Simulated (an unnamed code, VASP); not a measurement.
**Cross-check of SnTeSe between VASP and the unnamed code**

Aim: how closely do two programs agree when they are given the same cell, functional and k mesh? The cell is taken from a series of runs on this material, whose earlier steps may have relaxed, scaled, displaced or heated it; both programs get it as it stands.

Program: the unnamed code. Level of theory: plane waves, with VASP 6.6.1 beside it; PBE. Results are calculated unless marked as measured.

## 1. Starting point

The cell holds 3 atoms: 1 Sn, 1 Se and 1 Te. Cell: a = 3.993 Å, b = 3.933 Å, c = 30.000 Å, α = 90.0°, β = 90.0°, γ = 120.5°. Vacuum lies along c.

Structure file:

```cif
data_structure
_symmetry_space_group_name_H-M 'P 1'
_symmetry_Int_Tables_number 1
_cell_length_a 3.9926
_cell_length_b 3.9329
_cell_length_c 30.0000
_cell_angle_alpha 90.000
_cell_angle_beta 90.000
_cell_angle_gamma 120.504
_cell_volume 405.87
loop_
_atom_site_label
_atom_site_type_symbol
_atom_site_fract_x
_atom_site_fract_y
_atom_site_fract_z
_atom_site_occupancy
Sn1 Sn 0.00104 0.00208 0.33545 1
Se2 Se 0.33486 0.66972 0.38780 1
Te3 Te 0.66410 0.32820 0.27342 1
```

## 2. VASP: zone-centre phonons, PBE

Second derivatives magnify differences that forces hide, and they need a tight electronic threshold.

Lines of VASP's logs that name or quote its potential files are left out.

Contents of INCAR:

```
SYSTEM = SnTeSe
PREC = Accurate
ENCUT = 500
EDIFF = 1E-08
NELM = 120
ISMEAR = 1
SIGMA = 0.2
LREAL = .FALSE.
ALGO = Normal
GGA = PE
NBANDS = 19
LORBIT = 11
LWAVE = .FALSE.
LCHARG = .FALSE.
ISIF = 2
LDIPOL = .TRUE.
IDIPOL = 3
DIPOL = 0.5 0.5 0.332
LVHAR = .TRUE.
IBRION = 8
LASPH = .TRUE.
GGA_COMPAT = .FALSE.
NELMDL = -8
KPAR = 2
```

Contents of POSCAR:

```
SnTeSe
1.0
    3.9926122787      0.0000000000      0.0000000000
   -1.9963061393      3.3885495876      0.0000000000
    0.0000000000      0.0000000000     30.0000000000
Sn Se Te
1 1 1
Direct
    0.0010424712      0.0020849425      0.3354505880
    0.3348590352      0.6697180705      0.3877999770
    0.6640984935      0.3281969870      0.2734161016
```

Contents of KPOINTS:

```
Automatic mesh
0
Gamma
12 12 1
0 0 0
```

The projector-augmented-wave data sets are Sn_d, Se and Te (PBE family, release 64).

On the command line:

```console
mpirun -np 2 vasp_std
```

Numbers of over 12 decimals in the logs are rounded to 6 here.

The log of the run:

```text
[banner, memory and clock lines left out]
running    2 mpi-ranks, on    1 nodes
 distrk:  each k-point on    1 cores,    2 groups
 distr:  one band on    1 cores,    1 groups

 POSCAR found type information on POSCAR SnSeTe
 POSCAR found :  3 types and       3 ions
 LDA part: xc-table for (Slater+PW92), standard interpolation
 POSCAR, INCAR and KPOINTS ok, starting setup
 FFT: planning ... GRIDC
 FFT: planning ... GRID_SOFT
 FFT: planning ... GRID
 WAVECAR not read
 entering main loop
       N       E                     dE             d eps       ncg     rms          rms(c)
DAV:   1     0.165184122060E+03    0.16518E+03   -0.10034E+04  1970   0.973E+02
DAV:   2     0.647090790422E+01   -0.15871E+03   -0.15550E+03  2187   0.210E+02
DAV:   3    -0.106518164899E+02   -0.17123E+02   -0.17051E+02  2093   0.804E+01
DAV:   4    -0.111739871662E+02   -0.52217E+00   -0.52100E+00  2283   0.166E+01
DAV:   5    -0.111873050533E+02   -0.13318E-01   -0.13317E-01  2426   0.243E+00
DAV:   6    -0.111874435601E+02   -0.13851E-03   -0.13851E-03  2312   0.231E-01
DAV:   7    -0.111874494221E+02   -0.58620E-05   -0.58624E-05  2524   0.428E-02
DAV:   8    -0.111874495083E+02   -0.86228E-07   -0.85542E-07  2364   0.520E-03    0.588E+00
DAV:   9    -0.110187788533E+02    0.16867E+00   -0.59478E-01  2151   0.613E+00    0.353E+00
DAV:  10    -0.110210910325E+02   -0.23122E-02   -0.42545E-01  1921   0.360E+00    0.963E-01
DAV:  11    -0.110060455276E+02    0.15046E-01   -0.16848E-01  1927   0.183E+00    0.330E-01
DAV:  12    -0.110047554470E+02    0.12901E-02   -0.84468E-03  1926   0.721E-01    0.220E-01
DAV:  13    -0.110047540399E+02    0.14071E-05   -0.28757E-03  2023   0.240E-01    0.109E-01
DAV:  14    -0.110046910955E+02    0.62944E-04   -0.12574E-03  2076   0.166E-01    0.426E-02
[...]
DAV:  24    -0.110049364255E+02   -0.28973E-05   -0.39476E-08  1758   0.633E-04    0.522E-04
DAV:  25    -0.110049378079E+02   -0.13825E-05   -0.34675E-08  1763   0.510E-04    0.269E-04
DAV:  26    -0.110049388283E+02   -0.10203E-05   -0.82753E-09  1688   0.283E-04    0.143E-04
DAV:  27    -0.110049391747E+02   -0.34638E-06   -0.23718E-09  1634   0.198E-04    0.252E-04
DAV:  28    -0.110049393661E+02   -0.19145E-06   -0.60537E-10  1772   0.150E-04    0.112E-04
DAV:  29    -0.110049394328E+02   -0.66726E-07    0.59868E-10  1765   0.124E-04    0.674E-05
DAV:  30    -0.110049394573E+02   -0.24501E-07    0.11233E-09  1706   0.491E-05    0.454E-05
DAV:  31    -0.110049394611E+02   -0.38058E-08    0.12695E-09  1378   0.178E-05
   1 F= -.11004939E+02 E0= -.11004677E+02  d E =-.787195E-03
 Linear response reoptimize wavefunctions to high precision
DAV:   1    -0.110049394654E+02   -0.42774E-08    0.12439E-09  1596   0.187E-05
DAV:   2    -0.110049394654E+02    0.12733E-10    0.12587E-09  1341   0.745E-06
DAV:   3    -0.110049394654E+02   -0.12733E-10    0.12622E-09  1156   0.376E-06
 Linear response DOF=           9
 Linear response progress:
  Degree of freedom:   1/  9
       N       E                     dE             d eps       ncg     rms          rms(c)
RMM:   1    -0.209700392160E+00   -0.20970E+00    0.64146E-01  3327   0.126E+01
RMM:   2    -0.215199038467E+00   -0.54986E-02   -0.14233E-02  5095   0.875E-01    0.762E-02
RMM:   3    -0.215114308980E+00    0.84729E-04   -0.12103E-03  5583   0.240E-01    0.401E-02
RMM:   4    -0.214898997272E+00    0.21531E-03   -0.13168E-04  5699   0.763E-02    0.195E-02
RMM:   5    -0.214783085693E+00    0.11591E-03   -0.35681E-05  5555   0.320E-02    0.485E-03
RMM:   6    -0.214784144190E+00   -0.10585E-05   -0.14997E-05  6282   0.120E-02    0.261E-03
RMM:   7    -0.214791558677E+00   -0.74145E-05   -0.65835E-06  6027   0.470E-03    0.225E-04
RMM:   8    -0.214790996867E+00    0.56181E-06   -0.43506E-06  6342   0.196E-03    0.219E-04
RMM:   9    -0.214791998664E+00   -0.10018E-05   -0.26447E-06  6174   0.875E-04    0.297E-05
RMM:  10    -0.214792070062E+00   -0.71398E-07   -0.17277E-06  6462   0.406E-04    0.288E-05
RMM:  11    -0.214791926840E+00    0.14322E-06   -0.10911E-06  6333   0.205E-04    0.102E-05
RMM:  12    -0.214791851421E+00    0.75419E-07   -0.66087E-07  6445   0.107E-04    0.522E-06
[...]
RMM:   9    -0.799878668439E-01   -0.31717E-06    0.18329E-07  5823   0.173E-04    0.390E-05
RMM:  10    -0.799877441717E-01    0.12267E-06    0.17416E-07  5991   0.818E-05    0.948E-06
RMM:  11    -0.799877427154E-01    0.14563E-08   -0.10382E-07  6353   0.273E-05    0.635E-06
RMM:  12    -0.799877725849E-01   -0.29870E-07    0.25438E-08  5728   0.108E-05    0.168E-06
RMM:  13    -0.799877799644E-01   -0.73796E-08    0.19399E-08  5783   0.387E-06    0.910E-07
 first order change of Fermi-energy  -0.28591E-03
 force on displaced ion       2 direction 1 :  -2.382  -0.003   0.000
 Linear response progress:
  Degree of freedom:   5/  9
       N       E                     dE             d eps       ncg     rms          rms(c)
RMM:   1    -0.798492479414E-01   -0.79849E-01    0.82531E-02  3734   0.138E+00
RMM:   2    -0.791985895356E-01    0.65066E-03   -0.27248E-03  2765   0.274E-01    0.823E-02
RMM:   3    -0.793927543718E-01   -0.19416E-03   -0.17927E-04  3130   0.781E-02    0.436E-02
RMM:   4    -0.796664304611E-01   -0.27368E-03   -0.50580E-05  3175   0.416E-02    0.694E-03
[...]
RMM:   8    -0.104709626683E+00   -0.65331E-05   -0.80093E-07  3298   0.351E-03    0.181E-03
RMM:   9    -0.104762186213E+00   -0.52560E-04   -0.19026E-06  3190   0.387E-03    0.865E-04
RMM:  10    -0.104778585315E+00   -0.16399E-04   -0.60139E-07  2991   0.178E-03    0.617E-04
RMM:  11    -0.104793052414E+00   -0.14467E-04   -0.93667E-07  2978   0.208E-03    0.287E-04
RMM:  12    -0.104792537578E+00    0.51484E-06   -0.64142E-08  3386   0.742E-04    0.213E-04
RMM:  13    -0.104793242157E+00   -0.70458E-06   -0.87718E-07  3103   0.924E-04    0.109E-04
RMM:  14    -0.104792281183E+00    0.96097E-06   -0.74256E-08  3303   0.284E-04    0.749E-05
[...]
RMM:  18    -0.104789641802E+00    0.44798E-07   -0.83161E-09  3360   0.343E-05    0.453E-06
RMM:  19    -0.104789616064E+00    0.25738E-07    0.49453E-09  3278   0.222E-05    0.267E-06
RMM:  20    -0.104789690805E+00   -0.74742E-07   -0.21646E-09  3193   0.844E-06    0.146E-06
RMM:  21    -0.104789797845E+00   -0.10704E-06   -0.62700E-09  2987   0.792E-06    0.154E-06
RMM:  22    -0.104789868413E+00   -0.70568E-07   -0.18281E-09  3023   0.372E-06    0.650E-07
RMM:  23    -0.104789942661E+00   -0.74248E-07   -0.10245E-09  2858   0.358E-06    0.492E-07
RMM:  24    -0.104789958561E+00   -0.15900E-07    0.29707E-10  2340   0.247E-06    0.279E-07
RMM:  25    -0.104789963247E+00   -0.46866E-08    0.22205E-10  2066   0.166E-06    0.930E-08
 first order change of Fermi-energy  -0.61636E+00
 force on displaced ion       2 direction 3 :  -0.000  -0.171  -8.768
 Linear response progress:
  Degree of freedom:   7/  9
       N       E                     dE             d eps       ncg     rms          rms(c)
RMM:   1    -0.434669434819E-01   -0.43467E-01    0.30391E-02  6322   0.888E-01
RMM:   2    -0.431958761020E-01    0.27107E-03   -0.20301E-03  4971   0.237E-01    0.578E-02
RMM:   3    -0.433126708183E-01   -0.11679E-03   -0.13856E-04  5502   0.692E-02    0.401E-02
RMM:   4    -0.434234551057E-01   -0.11078E-03   -0.16887E-05  5596   0.266E-02    0.136E-02
RMM:   5    -0.434787874011E-01   -0.55332E-04   -0.21075E-06  5673   0.102E-02    0.268E-03
RMM:   6    -0.434798111291E-01   -0.10237E-05   -0.18283E-07  5644   0.361E-03    0.419E-04
RMM:   7    -0.434807594498E-01   -0.94832E-06    0.72209E-10  5863   0.987E-04    0.218E-04
RMM:   8    -0.434813210575E-01   -0.56161E-06   -0.16935E-08  5841   0.341E-04    0.604E-05
RMM:   9    -0.434814233099E-01   -0.10225E-06    0.96684E-08  6126   0.116E-04    0.261E-05
RMM:  10    -0.434814190415E-01    0.42684E-08    0.52472E-08  6005   0.414E-05    0.106E-05
 first order change of Fermi-energy  -0.10569E-04
 force on displaced ion       3 direction 1 :  -1.950   0.001  -0.000
 Linear response progress:
  Degree of freedom:   8/  9
       N       E                     dE             d eps       ncg     rms          rms(c)
RMM:   1    -0.430660940741E-01   -0.43066E-01    0.28829E-02  3676   0.876E-01
RMM:   2    -0.427784280167E-01    0.28767E-03   -0.19380E-03  2900   0.232E-01    0.568E-02
RMM:   3    -0.428930905552E-01   -0.11466E-03   -0.12733E-04  3189   0.672E-02    0.381E-02
RMM:   4    -0.430133169458E-01   -0.12023E-03   -0.18457E-05  3236   0.279E-02    0.110E-02
RMM:   5    -0.430567925640E-01   -0.43476E-04   -0.19082E-06  3393   0.938E-03    0.292E-03
RMM:   6    -0.430567754758E-01    0.17088E-07   -0.15280E-07  3269   0.293E-03    0.120E-03
RMM:   7    -0.430576543136E-01   -0.87884E-06   -0.91984E-08  3291   0.139E-03    0.295E-04
RMM:   8    -0.430583992844E-01   -0.74497E-06   -0.10013E-07  3171   0.448E-04    0.122E-04
RMM:   9    -0.430587956587E-01   -0.39637E-06    0.12469E-07  3405   0.213E-04    0.232E-05
RMM:  10    -0.430587761737E-01    0.19485E-07    0.60662E-08  3593   0.654E-05    0.106E-05
RMM:  11    -0.430587882063E-01   -0.12033E-07   -0.25855E-08  3330   0.257E-05    0.383E-06
RMM:  12    -0.430588057901E-01   -0.17584E-07   -0.57204E-09  3630   0.100E-05    0.240E-06
RMM:  13    -0.430588145245E-01   -0.87344E-08    0.11666E-08  3108   0.564E-06    0.106E-06
 first order change of Fermi-energy  -0.84363E-01
 force on displaced ion       3 direction 2 :  -0.000  -1.711  -0.060
 Linear response progress:
  Degree of freedom:   9/  9
       N       E                     dE             d eps       ncg     rms          rms(c)
RMM:   1    -0.820954194746E-01   -0.82095E-01    0.45797E-02  3660   0.141E+00
RMM:   2    -0.721473379776E-01    0.99481E-02   -0.88267E-03  3292   0.443E-01    0.199E-01
RMM:   3    -0.716225274540E-01    0.52481E-03   -0.57923E-03  3230   0.290E-01    0.171E-01
[... 3 lines left out ...]
RMM:   7    -0.696816106165E-01   -0.10091E-03   -0.64163E-06  3056   0.107E-02    0.253E-03
RMM:   8    -0.696925478036E-01   -0.10937E-04   -0.11873E-06  3403   0.432E-03    0.168E-03
RMM:   9    -0.697422341364E-01   -0.49686E-04   -0.14670E-06  3093   0.358E-03    0.896E-04
RMM:  10    -0.697578362093E-01   -0.15602E-04   -0.52612E-07  3214   0.168E-03    0.605E-04
RMM:  11    -0.697723391524E-01   -0.14503E-04   -0.94343E-07  2975   0.201E-03    0.246E-04
RMM:  12    -0.697729779523E-01   -0.63880E-06   -0.41239E-08  3447   0.659E-04    0.209E-04
RMM:  13    -0.697734290969E-01   -0.45114E-06   -0.36540E-07  3125   0.908E-04    0.808E-05
RMM:  14    -0.697727840411E-01    0.64506E-06   -0.37929E-07  3483   0.328E-04    0.614E-05
[...]
RMM:  19    -0.697699347343E-01    0.11416E-06   -0.26151E-08  3296   0.278E-05    0.234E-06
RMM:  20    -0.697699697700E-01   -0.35036E-07    0.10845E-08  3309   0.654E-06    0.176E-06
RMM:  21    -0.697700523364E-01   -0.82566E-07    0.55105E-09  2878   0.951E-06    0.120E-06
RMM:  22    -0.697700912924E-01   -0.38956E-07    0.16634E-09  2962   0.343E-06    0.104E-06
RMM:  23    -0.697701927448E-01   -0.10145E-06   -0.14146E-09  2967   0.404E-06    0.495E-07
RMM:  24    -0.697702073376E-01   -0.14593E-07    0.36295E-09  1973   0.163E-06    0.240E-07
RMM:  25    -0.697702232961E-01   -0.15958E-07   -0.62428E-10  2276   0.192E-06    0.128E-07
RMM:  26    -0.697702260978E-01   -0.28017E-08    0.21324E-10  1861   0.131E-06    0.565E-08
 first order change of Fermi-energy  -0.11292E+01
 force on displaced ion       3 direction 3 :  -0.000  -0.060  -6.111
 Linear response finished
```

Parts of OUTCAR (step 2):

```text
ion  position               nearest neighbor table
   1  0.001  0.002  0.335-   2 2.75   2 2.78   2 2.78   3 2.94   3 2.94   3 2.95
   2  0.335  0.670  0.388-   1 2.75   1 2.78   1 2.78
   3  0.664  0.328  0.273-   1 2.94   1 2.94   1 2.95

  LATTYP: Found a base centered orthorhombic cell.
 ALAT       =     3.9926122787
 B/A-ratio  =     1.6974097914
 C/A-ratio  =     7.5138776084

 Subroutine GETGRP returns: Found  2 space group operations
 (whereof  2 operations were pure point group operations)

The static configuration has the point symmetry C_1h.

 Found     43 irreducible k-points:

   k-points           NKPTS =     43   k-points in BZ     NKDIM =     43   number of bands    NBANDS=     19

   dimension x,y,z NGX =    30 NGY =   30 NGZ =  224
   dimension x,y,z NGXF=    60 NGYF=   60 NGZF=  448

   ENCUT  =  500.0 eV  36.75 Ry    6.06 a.u.   7.28  7.17 54.70*2*pi/ulx,y,z

   NELECT =      26.0000    total number of electrons

 k-points in reciprocal lattice and weights: Automatic mesh
   0.00000000  0.00000000  0.00000000       0.007
   0.08333333  0.00000000  0.00000000       0.028
   0.16666667  0.00000000  0.00000000       0.028
   0.25000000  0.00000000  0.00000000       0.028
   0.33333333  0.00000000  0.00000000       0.028
   0.41666667 -0.00000000  0.00000000       0.028
   0.50000000  0.00000000  0.00000000       0.014
   0.00000000  0.08333333  0.00000000       0.014
   0.08333333  0.08333333  0.00000000       0.028
[...]
0.16666667  0.41666667  0.00000000       0.014
   0.00000000  0.50000000  0.00000000       0.007

 dipolmoment           0.000000      0.000000      0.027193 electrons x Angstroem

 average (electrostatic) potential at core
       1-110.1917       2 -61.0435       3 -96.9283

  Total        0.3725605      0.6605539      0.0313638      0.0000000      0.0014419      0.0000000
  in kB        1.4706699      2.6075136      0.1238075      0.0000000      0.0056919      0.0000000
  external PRESSURE =       1.4006637 kB  Pullay stress =       0.0000000 kB

  energy-cutoff  :      500.00
  volume of cell :      405.87
      direct lattice vectors                 reciprocal lattice vectors
     3.992612279  0.000000000  0.000000000     0.250462587  0.147555757  0.000000000
    -1.996306139  3.388549588  0.000000000     0.000000000  0.295111514  0.000000000
     0.000000000  0.000000000 30.000000000     0.000000000  0.000000000  0.033333333

 POSITION                                       TOTAL-FORCE (eV/Angst)
 -----------------------------------------------------------------------------------
     -0.00000      0.00706     10.06352        -0.000000     -0.000786     -0.005111
     -0.00000      2.26937     11.63400         0.000000      0.000709      0.015180
      1.99631      1.11211      8.20248         0.000000      0.000077     -0.010069
 -----------------------------------------------------------------------------------
    total drift:                                0.000000     -0.000157     -0.001496

 Eigenvectors and eigenvalues of the dynamical matrix
 ----------------------------------------------------

   1 f  =    6.176886 THz    38.810519 2PiTHz  206.038735 cm-1    25.545536 meV
             X         Y         Z           dx          dy          dz
     -0.000000  0.007065 10.063518    -0.000000   -0.024337   -0.554341
     -0.000000  2.269373 11.633999     0.000000    0.027231    0.814286
      1.996306  1.112112  8.202483     0.000000    0.002416    0.168242

   2 f  =    3.798916 THz    23.869291 2PiTHz  126.718188 cm-1    15.711046 meV
             X         Y         Z           dx          dy          dz
     -0.000000  0.007065 10.063518     0.000000    0.082794    0.297624
     -0.000000  2.269373 11.633999    -0.000000   -0.066300    0.386334
      1.996306  1.112112  8.202483    -0.000000   -0.028260   -0.866093

   3 f  =    3.673824 THz    23.083316 2PiTHz  122.545572 cm-1    15.193708 meV
             X         Y         Z           dx          dy          dz
     -0.000000  0.007065 10.063518    -0.000000   -0.704240    0.045233
     -0.000000  2.269373 11.633999     0.000000    0.687272    0.008097
      1.996306  1.112112  8.202483     0.000000    0.136090   -0.105218

   4 f  =    3.516789 THz    22.096639 2PiTHz  117.307465 cm-1    14.544265 meV
             X         Y         Z           dx          dy          dz
     -0.000000  0.007065 10.063518    -0.721174    0.000000   -0.000000
     -0.000000  2.269373 11.633999     0.672056   -0.000000    0.000000
      1.996306  1.112112  8.202483     0.168077   -0.000000    0.000000

   5 f  =    2.416362 THz    15.182449 2PiTHz   80.601153 cm-1     9.993265 meV
             X         Y         Z           dx          dy          dz
     -0.000000  0.007065 10.063518     0.337872    0.000000   -0.000000
     -0.000000  2.269373 11.633999     0.553031    0.000000   -0.000000
      1.996306  1.112112  8.202483    -0.761577   -0.000000    0.000000

   6 f  =    2.266613 THz    14.241549 2PiTHz   75.606071 cm-1     9.373954 meV
             X         Y         Z           dx          dy          dz
     -0.000000  0.007065 10.063518     0.000000   -0.365180    0.002324
     -0.000000  2.269373 11.633999     0.000000   -0.528418    0.009084
      1.996306  1.112112  8.202483    -0.000000    0.766236   -0.014609

   7 f/i=    0.002712 THz     0.017039 2PiTHz    0.090458 cm-1     0.011215 meV
             X         Y         Z           dx          dy          dz
     -0.000000  0.007065 10.063518     0.604774   -0.000000    0.000000
     -0.000000  2.269373 11.633999     0.492440   -0.000000    0.000000
      1.996306  1.112112  8.202483     0.625900   -0.000000    0.000000

   8 f/i=    0.006099 THz     0.038324 2PiTHz    0.203454 cm-1     0.025225 meV
             X         Y         Z           dx          dy          dz
     -0.000000  0.007065 10.063518    -0.000000   -0.602666    0.001190
     -0.000000  2.269373 11.633999    -0.000000   -0.493197    0.000863
      1.996306  1.112112  8.202483    -0.000000   -0.627333    0.001406

   9 f/i=    1.292351 THz     8.120083 2PiTHz   43.108200 cm-1     5.344733 meV
             X         Y         Z           dx          dy          dz
     -0.000000  0.007065 10.063518     0.000000   -0.006071    0.775934
     -0.000000  2.269373 11.633999     0.000000    0.007160    0.433054
      1.996306  1.112112  8.202483     0.000000    0.003300    0.458576

 ELASTIC MODULI CONTR FROM IONIC RELAXATION (kBar)
 Direction    XX          YY          ZZ          XY          YZ          ZX
 --------------------------------------------------------------------------------
 XX         -51.2021    -32.0919    -71.6053     -0.0000     11.2424      0.0000
 YY         -32.0919    -55.4246    -73.6135     -0.0000    -13.3791     -0.0000
 ZZ         -71.6053    -73.6135   -154.5647     -0.0000     -1.5228     -0.0000
 XY          -0.0000     -0.0000     -0.0000     -3.9198     -0.0000      5.4983
 YZ          11.2424    -13.3791     -1.5228     -0.0000    -22.8294     -0.0000
 ZX           0.0000     -0.0000     -0.0000      5.4983     -0.0000    -70.8832
 --------------------------------------------------------------------------------

 vacuum level on the upper side and lower side of the slab         2.432         2.068
```

Energies printed during the response cycles are not total energies of the cell.

## Rerun: the dipole correction in a response run

The input of VASP's phonon run in step 2 combines linear response (IBRION = 8) with the dipole correction (LDIPOL). VASP doesn't warn of that, but in this version the combination can spoil the modes that move atoms along the normal. The modes show it: a free slab can be moved in any direction at no cost, so three of them must be zero, yet only two lie within 10 cm⁻¹ of zero.

The rerun leaves the dipole correction out. Changes to INCAR:

```diff
-LDIPOL = .TRUE.
-IDIPOL = 3
-DIPOL = 0.5 0.5 0.332
-LVHAR = .TRUE.
-KPAR = 2
+KPAR = 16
```

KPAR shares the k points among the ranks. The runs side by side:

| run | LDIPOL |
| --- | --- |
| first run | on |
| rerun | off |
| finite displacements | on |

The modes in cm⁻¹, with imaginary ones negative and each column sorted, so that a row need not be the same vibration throughout:

| no. | first run | rerun | finite displacements |
| --- | --- | --- | --- |
| 1 | -43.1 | -0.2 | -0.2 |
| 2 | -0.2 | -0.1 | -0.1 |
| 3 | -0.1 | 0.0 | 0.0 |
| 4 | 75.6 | 75.6 | 75.5 |
| 5 | 80.6 | 80.6 | 80.5 |
| 6 | 117.3 | 117.3 | 117.3 |
| 7 | 122.5 | 122.6 | 122.5 |
| 8 | 126.7 | 131.1 | 131.1 |
| 9 | 206.0 | 211.3 | 211.4 |

Finite displacements (IBRION = 6) are an independent check, and do work with the dipole correction. Row by row, the rerun and that check differ by at most 0.2 cm⁻¹. Differences are taken before rounding. The first run was on 2 MPI ranks of AMD EPYC 7R13 (Zen 3), shared host. The new runs used another build of VASP 6.6.1, on 16 MPI ranks of AMD EPYC (Zen 4) in a virtual machine, shared host.

Row by row, the first run and the rerun differ most at no. 1 (-43.1 against -0.2 cm⁻¹) and no. 9 (206.0 against 211.3 cm⁻¹). These values supersede the first ones. Other numbers and conclusions above still rest on the first settings, and may be off too.

(Part 1 of 2 ends here.)

[Lines on the potential files, build, host, timing and source positions are cut from VASP's logs without a mark.]

[Logs are printed without paths, hosts, clocks, repeated set-up lines and the standing remarks that a program may print on its own settings, such as how far it seeks lower states.]

[Hosts, paths, dates, database ids (printed as entryN), source tags and the programs' standing remarks are cut or masked in the printed files.]

[VASP runs that did not converge can be left out without a line of their own.]
